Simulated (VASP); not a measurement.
# A VASP study of LaPr (RPBE + D3): structure first, properties next, part 7 of 7

Wanted: the relaxed cell of LaPr and its properties. The cell is invented: it takes the structure of a Materials Project entry for YSc (space group 187 there), with all of its atoms replaced by other elements, volume scaled by an estimate. It may not be a known or stable phase.

VASP 6.6.1, plane waves and PAW; the level of theory is named at each step.

Still holding for the runs below: The cell holds one magnetic atom, so no antiferromagnetic order fits into it. The k-mesh is coarse for a metal. Without U or exact exchange f electrons of an open shell on Pr come out too delocalised, which can shrink the cell and pin f bands at the Fermi level.

So far, moment of the cell, from the last line of the log (μB): step 2 (rough relaxation of the start cell) 3.51; step 3 (relaxing cell and atoms (RPBE + D3)) 3.09; step 4 (second relaxation) 3.05; step 5 (density, ELF and potential (RPBE + D3)) 3.06; step 6 (band structure (RPBE + D3)) 3.12. The relaxed cell has a = 3.651, c = 5.981 Å (conventional setting).

The structure was built from a prototype and need not be the compound's stable phase.

## 7. Total and projected DOS (RPBE + D3)

Level of this step: RPBE with D3, spin-polarised from a ferromagnetic start; plane waves and PAW (Pr, La); invented cell (VASP).

A density of states needs more k-points than a total energy, and tetrahedra (ISMEAR = -5) or a smearing that fits the mesh; LORBIT projects the states on the PAW spheres. The mesh is finer than in the run before.

INCAR reads:

```
SYSTEM = LaPr
PREC = Accurate
ENCUT = 440
EDIFF = 1E-06
NELM = 100
ISMEAR = -5
SIGMA = 0.2
LREAL = .FALSE.
ALGO = Normal
GGA = RP
IVDW = 11
NBANDS = 25
ISPIN = 2
MAGMOM = 2.246 0.076
LMAXMIX = 6
LORBIT = 11
LWAVE = .FALSE.
LCHARG = .FALSE.
NEDOS = 2001
```

POSCAR reads:

```
LaPr
1.0
    3.6506315030      0.0000000000      0.0000000000
   -1.8253157515      3.1615397670      0.0000000000
    0.0000000000      0.0000000000      5.9810685028
Pr La
1 1
Direct
    0.0000000000      0.0000000000      0.0000000000
    0.3333333300      0.6666666700      0.5000000000
```

KPOINTS reads:

```
Automatic mesh
0
Gamma
10 10 6
0 0 0
```

The projector-augmented-wave data sets are Pr and La (PBE family, release 64).

Run with:

```console
> mpirun -np 1 vasp_std
```

Log:

```text
[... set-up lines as in an earlier step ...]
 entering main loop
       N       E                     dE             d eps       ncg     rms          rms(c)
DAV:   1     0.243198946314E+03    0.24320E+03   -0.73610E+03  5880   0.137E+03
DAV:   2     0.231456621684E+02   -0.22005E+03   -0.20928E+03  7210   0.268E+02
DAV:   3    -0.100239278313E+02   -0.33170E+02   -0.31062E+02  8970   0.136E+02
DAV:   4    -0.131552608999E+02   -0.31313E+01   -0.30116E+01 11131   0.370E+01
DAV:   5    -0.134114165488E+02   -0.25616E+00   -0.25381E+00  9515   0.864E+00    0.288E+01
DAV:   6    -0.583653239252E+02   -0.44954E+02   -0.45717E+02  8928   0.711E+01    0.635E+01
DAV:   7    -0.915175209175E+01    0.49214E+02   -0.76861E+01  9184   0.768E+01    0.211E+01
DAV:   8    -0.911323258218E+01    0.38520E-01   -0.35344E+00 10642   0.115E+01    0.103E+01
DAV:   9    -0.944546622891E+01   -0.33223E+00   -0.10286E+00 10415   0.797E+00    0.111E+01
DAV:  10    -0.935829381605E+01    0.87172E-01   -0.57139E-01 10339   0.661E+00    0.789E+00
DAV:  11    -0.937033876100E+01   -0.12045E-01   -0.67662E-01  9887   0.391E+00    0.532E+00
DAV:  12    -0.936564758461E+01    0.46912E-02   -0.10498E-01 10852   0.228E+00    0.377E+00
DAV:  13    -0.938410221217E+01   -0.18455E-01   -0.56556E-02  9904   0.101E+00    0.289E+00
DAV:  14    -0.939557260339E+01   -0.11470E-01   -0.19061E-02 10140   0.126E+00    0.207E+00
DAV:  15    -0.942452763599E+01   -0.28955E-01   -0.90547E-02  9392   0.185E+00    0.220E+00
DAV:  16    -0.942459670989E+01   -0.69074E-04   -0.13379E-02  9871   0.990E-01    0.215E+00
DAV:  17    -0.941298795494E+01    0.11609E-01   -0.44573E-03  9080   0.689E-01    0.223E+00
DAV:  18    -0.940923554529E+01    0.37524E-02   -0.32308E-02  9872   0.129E+00    0.142E+00
DAV:  19    -0.941810721135E+01   -0.88717E-02   -0.11762E-02 10203   0.929E-01    0.105E+00
DAV:  20    -0.941922562486E+01   -0.11184E-02   -0.66288E-03 10734   0.709E-01    0.606E-01
DAV:  21    -0.942045430116E+01   -0.12287E-02   -0.29857E-03 10282   0.485E-01    0.441E-01
DAV:  22    -0.942098966647E+01   -0.53537E-03   -0.23521E-03 10270   0.444E-01    0.720E-01
DAV:  23    -0.942033972505E+01    0.64994E-03   -0.11777E-03 10364   0.278E-01    0.246E-01
DAV:  24    -0.942028306748E+01    0.56658E-04   -0.18201E-04 10140   0.868E-02    0.128E-01
DAV:  25    -0.942056938135E+01   -0.28631E-03   -0.14930E-04 10077   0.100E-01    0.182E-01
DAV:  26    -0.942050650621E+01    0.62875E-04   -0.24302E-04 10077   0.113E-01    0.279E-02
DAV:  27    -0.942048702734E+01    0.19479E-04   -0.79352E-05 11024   0.537E-02    0.865E-02
DAV:  28    -0.942057934127E+01   -0.92314E-04   -0.56227E-05  9949   0.693E-02    0.294E-02
DAV:  29    -0.942057515549E+01    0.41858E-05   -0.42958E-06  7816   0.184E-02    0.110E-02
DAV:  30    -0.942058013666E+01   -0.49812E-05   -0.13558E-06  5391   0.128E-02    0.249E-03
DAV:  31    -0.942057812861E+01    0.20081E-05   -0.25600E-07  4495   0.794E-03    0.209E-03
DAV:  32    -0.942057803745E+01    0.91161E-07   -0.11150E-07  4317   0.556E-03
   1 F= -.10258083E+02 E0= -.10258083E+02  d E =0.000000E+00  mag=     2.6788
 -----------------------------------------------------------------------------
|                                                                             |
|           W    W    AA    RRRRR   N    N  II  N    N   GGGG   !!!           |
|           W    W   A  A   R    R  NN   N  II  NN   N  G    G  !!!           |
|           W    W  A    A  R    R  N N  N  II  N N  N  G       !!!           |
|           W WW W  AAAAAA  RRRRR   N  N N  II  N  N N  G  GGG   !            |
|           WW  WW  A    A  R   R   N   NN  II  N   NN  G    G                |
|           W    W  A    A  R    R  N    N  II  N    N   GGGG   !!!           |
|                                                                             |
|     Tetrahedron method does not include variations of the Fermi             |
|     occupations, so forces and stress will be inaccurate. We suggest        |
|     using a different smearing scheme ISMEAR = 1 or 2 for metals in         |
|     relaxations.                                                            |
|                                                                             |
 -----------------------------------------------------------------------------
```

Wall time 2.9 min (1 MPI rank of Intel Xeon 6975P-C (Granite Rapids), shared host); peak memory 0.33 GiB.

Parts of OUTCAR (step 7):

```text
   k-points           NKPTS =     56   k-points in BZ     NKDIM =     56   number of bands    NBANDS=     25

   NELECT =      24.0000    total number of electrons

 E-fermi :   7.4087

 spin component 1
 k-point     1 :       0.0000    0.0000    0.0000
  band No.  band energies     occupation
    ...
     10       5.5073      1.00000
     11       7.0059      1.00000
     12       7.0787      1.00000
     13       7.3672      1.00000
     14       7.3672      1.00000
     15       7.7611      0.00000
     16       7.7611      0.00000
     17       8.0048      0.00000
     18       8.6961      0.00000
     19       8.8551      0.00000
    ...

 k-point     2 :       0.1000    0.0000    0.0000
  band No.  band energies     occupation
    ...
     10       5.7597      1.00000
     11       6.9845      1.00000
     12       7.0773      1.00000
     13       7.3435      1.00000
     14       7.3795      1.09340
     15       7.7217      0.00000
     16       7.7651      0.00000
     17       7.9231      0.00000
     18       8.3042      0.00000
     19       8.9287      0.00000
    ...

 Edisp (eV)   -0.83751

  Total      -0.10035    -0.10035    -0.02329     0.00000     0.00000    -0.00000
  in kB      -2.32896    -2.32896    -0.54047     0.00000     0.00000    -0.00000
  external pressure =       -1.73 kB  Pullay stress =        0.00 kB

 POSITION                                       TOTAL-FORCE (eV/Angst)
 -----------------------------------------------------------------------------------
      0.00000      0.00000      0.00000        -0.000000      0.000000      0.000000
     -0.00000      2.10769      2.99053         0.000000      0.000000      0.000000
 -----------------------------------------------------------------------------------
    total drift:                                0.000024     -0.000014     -0.000000

  FREE ENERGIE OF THE ION-ELECTRON SYSTEM (eV)
  ---------------------------------------------------
  free  energy   TOTEN  =       -10.2580831554 eV

  energy  without entropy=      -10.2580831554  energy(sigma->0) =      -10.25808316

 magnetization (x)
# of ion       s       p       d       f       tot
--------------------------------------------------
    1       -0.010  -0.036   0.134   2.081   2.169
    2       -0.001   0.007  -0.026   0.018  -0.001
--------------------------------------------------
tot         -0.011  -0.029   0.108   2.100   2.168

[... 6 parts as in an earlier step ...]

[... 15 further parts left out ...]
```

With tetrahedra the forces and stress of a metal are not exact derivatives of the energy.

This step gave:

- SCF cycles: 32
- irreducible k-points: 56
- Fermi energy: 7.409 eV
- pressure: -0.1733 GPa
- moment of the cell, from the last line of the log: 2.679 μB
- DOS at the Fermi level, one point of the energy grid: 19.33 states/eV/cell

Spin moment in the PAW sphere by atom:

```
atom  spin moment in the PAW sphere (μB)
 Pr1                                2.17
 La2                                0.00
```

The density of states has structure finer than the step of the table below, so its rows give means over 0.5 eV, whole bins alone (the curve runs from -12.0 to 1.50 eV). Peaks (eV: height): total up -0.01: 18.9, 0.12: 19.2, 0.18: 14.1, 0.35: 14.9; total down -0.18: 4.27, 0.46: 3.84, 1.41: 20.1; Pr f up -0.01: 16.2, 0.12: 16.4, 0.18: 11.5, 0.35: 12.8; Pr f down 1.41: 16.5; La f up -0.24: 0.101, 0.54: 0.183.

States under -12.0 eV and over 1.5 eV are left out. Density of states against energy, zero at the Fermi level; means over each step; values in states/eV/cell:

```
energy (eV)  total up  total down  Pr f up  Pr f down  La f up  La f down
       -4.0         0           0        0          0        0          0
       -3.5   0.00630           0        0          0        0          0
       -3.0    0.0697      0.0180        0          0        0          0
       -2.5     0.147      0.0817   2.2e-4          0   2.4e-5          0
       -2.0     0.511       0.163  0.00425     2.4e-5  0.00115     1.0e-4
       -1.5      1.72        1.08   0.0449    0.00434   0.0115    0.00539
       -1.0      1.56        1.81    0.136     0.0173   0.0170     0.0210
       -0.5      3.66        1.03     1.69     0.0164   0.0530     0.0193
        0.0      8.32        1.80     6.79     0.0671   0.0665     0.0627
        0.5      5.62        1.80     4.04      0.134    0.119      0.138
        1.0      1.86        3.18    0.263       1.13    0.252      0.356
```

The finer mesh and the other smearing move the Fermi level by -0.03 eV from the 7×7×4 run, a small shift, which tests the Fermi level alone. Of the states within 0.3 eV of the Fermi level, the largest shares in the PAW spheres are Pr f 68 %. The rest lies in smaller channels or between the spheres.

## 8. Zone-centre phonons (RPBE + D3)

Zone-centre modes test whether the atoms sit at a minimum within this cell. IBRION = 6 takes the force constants from differences of forces between displaced cells, so the forces must be tight.

INCAR reads:

```
SYSTEM = LaPr
PREC = Accurate
ENCUT = 440
EDIFF = 1E-08
NELM = 100
ISMEAR = 1
SIGMA = 0.2
LREAL = .FALSE.
ALGO = Normal
GGA = RP
IVDW = 11
NBANDS = 19
ISPIN = 2
MAGMOM = 2.246 0.076
LMAXMIX = 6
LORBIT = 11
LWAVE = .FALSE.
LCHARG = .FALSE.
IBRION = 6
NFREE = 2
POTIM = 0.015
ISIF = 2
NSW = 1
```

POSCAR is that of step 7.

KPOINTS reads:

```
Automatic mesh
0
Gamma
12 12 7
0 0 0
```

Run with:

```console
> mpirun -np 1 vasp_std
```

Log:

```text
[... set-up lines as in an earlier step ...]
 entering main loop
       N       E                     dE             d eps       ncg     rms          rms(c)
DAV:   1     0.255259528572E+03    0.25526E+03   -0.76254E+03  5832   0.180E+03
DAV:   2     0.270826522282E+02   -0.22818E+03   -0.22385E+03  9147   0.391E+02
DAV:   3    -0.911293592804E+01   -0.36196E+02   -0.35073E+02 10472   0.189E+02
DAV:   4    -0.129605134050E+02   -0.38476E+01   -0.37327E+01 11273   0.462E+01
[...]
DAV:  46    -0.941922263967E+01   -0.62138E-07   -0.22689E-09  4443   0.999E-04    0.900E-05
DAV:  47    -0.941922260833E+01    0.31344E-07   -0.22911E-09  4270   0.107E-03    0.747E-05
DAV:  48    -0.941922261027E+01   -0.19377E-08   -0.17974E-09  4102   0.876E-04
 [... a notice as in an earlier step ...]

   1 F= -.10256728E+02 E0= -.10252057E+02  d E =-.140118E-01  mag=     2.9027
[... from here on, the cycles between the ionic steps are left out ...]
   2 F= -.10256680E+02 E0= -.10252004E+02  d E =-.140285E-01  mag=     2.9029
   3 F= -.10256680E+02 E0= -.10252004E+02  d E =-.140274E-01  mag=     2.9029
   4 F= -.10256469E+02 E0= -.10251799E+02  d E =-.140098E-01  mag=     2.9022
   5 F= -.10256469E+02 E0= -.10251799E+02  d E =-.140098E-01  mag=     2.9022
[...]
hard stop encountered!  aborting job ...
[...]
soft stop encountered!  aborting job ...
   6 F= -.10256677E+02 E0= -.10252001E+02  d E =-.140272E-01  mag=     2.9028
 deleting file STOPCAR
```

Run time: 51 min. Hardware: 1 MPI rank; peak memory 0.98 GiB.

The run was stopped at its time limit, by a STOPCAR file.

More ranks or a longer limit might have been enough; this was not tried.

## 9. Summary of results

| Quantity | Value |
| --- | --- |
| relaxed volume | 34.52 Å³/atom |
| relaxed conventional cell a, b, c | 3.651, 3.651, 5.981 Å; angles 90.0, 90.0, 120.0° |
| space group after relaxing, within 0.02 Å | P-6m2 (No. 187) |
| moment of the cell (7×7×4 mesh) | 3.06 μB |
| largest site moment (7×7×4 mesh) | 2.25 μB on Pr1 |
| band gap | none, a metal |
| DOS at the Fermi level | 19.3 states/eV/cell |

What this shows: With RPBE + D3, LaPr relaxes to 34.52 Å³/atom in space group P-6m2, comes out as a metal and keeps moments of up to 2.25 μB (7×7×4 mesh). Not obtained: zone-centre phonons (RPBE + D3), because the run hit its time limit. Band structure (RPBE + D3), spin up: Of the bands kept, 2 cross the Fermi level on this path. Band structure (RPBE + D3), spin down: Of the bands kept, 3 cross the Fermi level on this path. Spin-orbit coupling is left out, and with elements this heavy it would split and shift bands near the Fermi level. The k-sampling is coarse for a metal, so the Fermi level, moments, pressures and the shape of the cell carry errors. Only the typed magnetic starts were tried, so the magnetic ground state may differ and with it the other results. No search among competing phases was made. All values are for a static lattice at zero temperature.

## Rerun: LASPH was left off

The input of the density-of-states run in step 7 doesn't set LASPH, which is off by default. Inside the PAW spheres, exchange and correlation then miss part of what the density's non-spherical shape contributes. That usually matters most for d and f shells, such as those of Pr and La, and VASP doesn't warn of it.

The rerun turns LASPH on. Its thresholds are tighter too, and the first input is also run with tightened thresholds, to tell their effect from the setting's. Changes to INCAR:

```diff
-EDIFF = 1E-06
+EDIFF = 1E-08
-NELM = 100
+NELM = 300
+KPAR = 2
+LASPH = .TRUE.
```

KPAR shares the k points among the ranks. Started by `mpirun -np 2 vasp_std`, it ends with:

```text
DAV:  31    -0.956316213820E+01    0.15415E-06   -0.18820E-09  4955   0.655E-04    0.592E-05
DAV:  32    -0.956316203935E+01    0.98849E-07   -0.12166E-09  4845   0.594E-04    0.787E-05
DAV:  33    -0.956316203693E+01    0.24243E-08   -0.95467E-10  4923   0.519E-04
   1 F= -.10400667E+02 E0= -.10400667E+02  d E =0.000000E+00  mag=     2.5915
```

The runs of the test:

| run | LASPH | pressure (GPa) | moment of the cell (μB) | largest atomic moment (μB) | wall time |
| --- | --- | --- | --- | --- | --- |
| first run | off | -0.17 | 2.679 | 2.169 | 2.9 min |
| tighter thresholds | off | -0.19 | 2.679 | 2.169 | 2.8 min |
| rerun | on | 0.15 | 2.591 | 2.164 | 2.6 min |

The first run was on 1 MPI rank of Intel Xeon 6975P-C (Granite Rapids), shared host. The new runs used another build of VASP 6.6.1, on 2 MPI ranks of AMD EPYC (Zen 4) in a virtual machine, shared host.

The same test was made on these other runs of the study:

| run | quantity | first | rerun | wall time, on various hosts |
| --- | --- | --- | --- | --- |
| RPBE with D3 band run, with tighter thresholds too in the rerun | moment of the cell (μB) | 3.115 | 3.028 | 3.8 min (1 rank) → 3.5 min (2 ranks) |

The moment of the cell goes from 2.679 to 2.591 μB (-3.3 %). An open f shell has many self-consistent states close together, and a small change of settings can tip a run from one into another. So part of these changes can be a change of state, and no run here is shown to hold the lowest.

The new values don't simply replace the first ones:

- RPBE with D3 band run. Another new run of this study, on the same cell and mesh, lies 14 meV a cell lower, so this rerun isn't in the lowest state.

## Rerun: too few bands and LASPH was left off

The main run discussed here is from an earlier part, so its input isn't shown above.

The log of the cell relaxation of LaPr at RPBE with D3 with 33.89 Å³ of cell an atom has this warning:

```text
 -----------------------------------------------------------------------------
|                                                                             |
|               ----> ADVICE to this user running VASP <----                  |
|                                                                             |
|     Your highest band is occupied at some k-points! Unless you are          |
|     performing a calculation for an insulator or semiconductor, without     |
|     unoccupied bands, you have included TOO FEW BANDS!! Please increase     |
|     the parameter NBANDS in file INCAR to ensure that the highest band      |
|     is unoccupied at all k-points. It is always recommended to include      |
|     a few unoccupied bands to accelerate the convergence of                 |
|     molecular-dynamics runs (even for insulators or semiconductors),        |
|     since the presence of unoccupied bands improves wavefunction            |
|     prediction and helps to suppress 'band-crossings'.                      |
|                                                                             |
 -----------------------------------------------------------------------------
```

With 19 bands, the top one's occupation isn't zero at some k points. With no empty band above it, the run can't tell whether further states should be occupied. If they should, the Fermi level and all that follows from it are off.

The input of the same run doesn't set LASPH, which is off by default. Inside the PAW spheres, exchange and correlation then miss part of what the density's non-spherical shape contributes. That usually matters most for d and f shells, such as those of Pr and La, and VASP doesn't warn of it.

The rerun has more bands and turns LASPH on. Changes to INCAR:

```diff
-NBANDS = 19
+NBANDS = 40
+KPAR = 2
+LASPH = .TRUE.
```

KPAR shares the k points among the ranks. Before and after:

| run | bands | LASPH | volume (Å³/atom) | lattice constant a (Å) | lattice constant c (Å) | largest atomic moment (μB) | wall time |
| --- | --- | --- | --- | --- | --- | --- | --- |
| first run | 19 | off | 34.516 | 3.651 | 5.981 | 2.246 | 10 min |
| the same again | 19 | off | 34.540 | 3.653 | 5.978 | 2.247 | 14 min |
| test | 32 | on | 35.134 | 3.675 | 6.006 | 2.250 | 16 min |
| rerun | 40 | on | 34.683 | 3.665 | 5.965 | 2.261 | 14 min |

The warning on the bands is gone from the rerun's log. The first run was on 1 MPI rank of Intel Xeon 6975P-C (Granite Rapids), shared host. The new runs used another build of VASP 6.6.1, on 2 MPI ranks of AMD EPYC (Zen 3) in a virtual machine, shared host.

The same test was made on these other runs of the study (* still moving at the end of its series):

| run | quantity | first | rerun | wall time, on various hosts |
| --- | --- | --- | --- | --- |
| RPBE with D3 cell relaxation, first cell vector 3.650 Å | moment of the cell (μB) | 3.089 | 3.048* | 9.4 min (1 rank) → 5.6 min (2 ranks) |
| RPBE with D3 run, first cell vector 3.651 Å | moment of the cell (μB) | 3.054 | 3.028* | 68 s (1 rank) → 1.7 min (2 ranks) |
|  | largest atomic moment (μB) | 2.246 | 2.260 |  |

The lattice constant a goes from 3.651 to 3.665 Å (+0.4 %). An open f shell has many self-consistent states close together, and a small change of settings can tip a run from one into another. So part of these changes can be a change of state, and no run here is shown to hold the lowest.

The new values don't simply replace the first ones:

- RPBE with D3 cell relaxation, first cell vector 3.650 Å; RPBE with D3 cell relaxation, first cell vector 3.624 Å. The rerun ends 15 meV a cell above the test before it, so the two hold different electronic states, and their series shows no convergence.
- RPBE with D3 run, first cell vector 3.651 Å. The rerun ends 14 meV a cell above the test before it, so the two hold different electronic states, and their series shows no convergence.

[Lines on the potential files, build, host, timing and source positions are cut from VASP's logs without a mark.]

[Logs are printed without paths, hosts, clocks, repeated set-up lines and the standing remarks that a program may print on its own settings, such as how far it seeks lower states.]

[Hosts, paths, dates, database ids (printed as entryN), source tags and the programs' standing remarks are cut or masked in the printed files.]

[In band tables of VASP the shares of atoms and orbitals are scaled to a sum of 1 inside the atoms' spheres.]
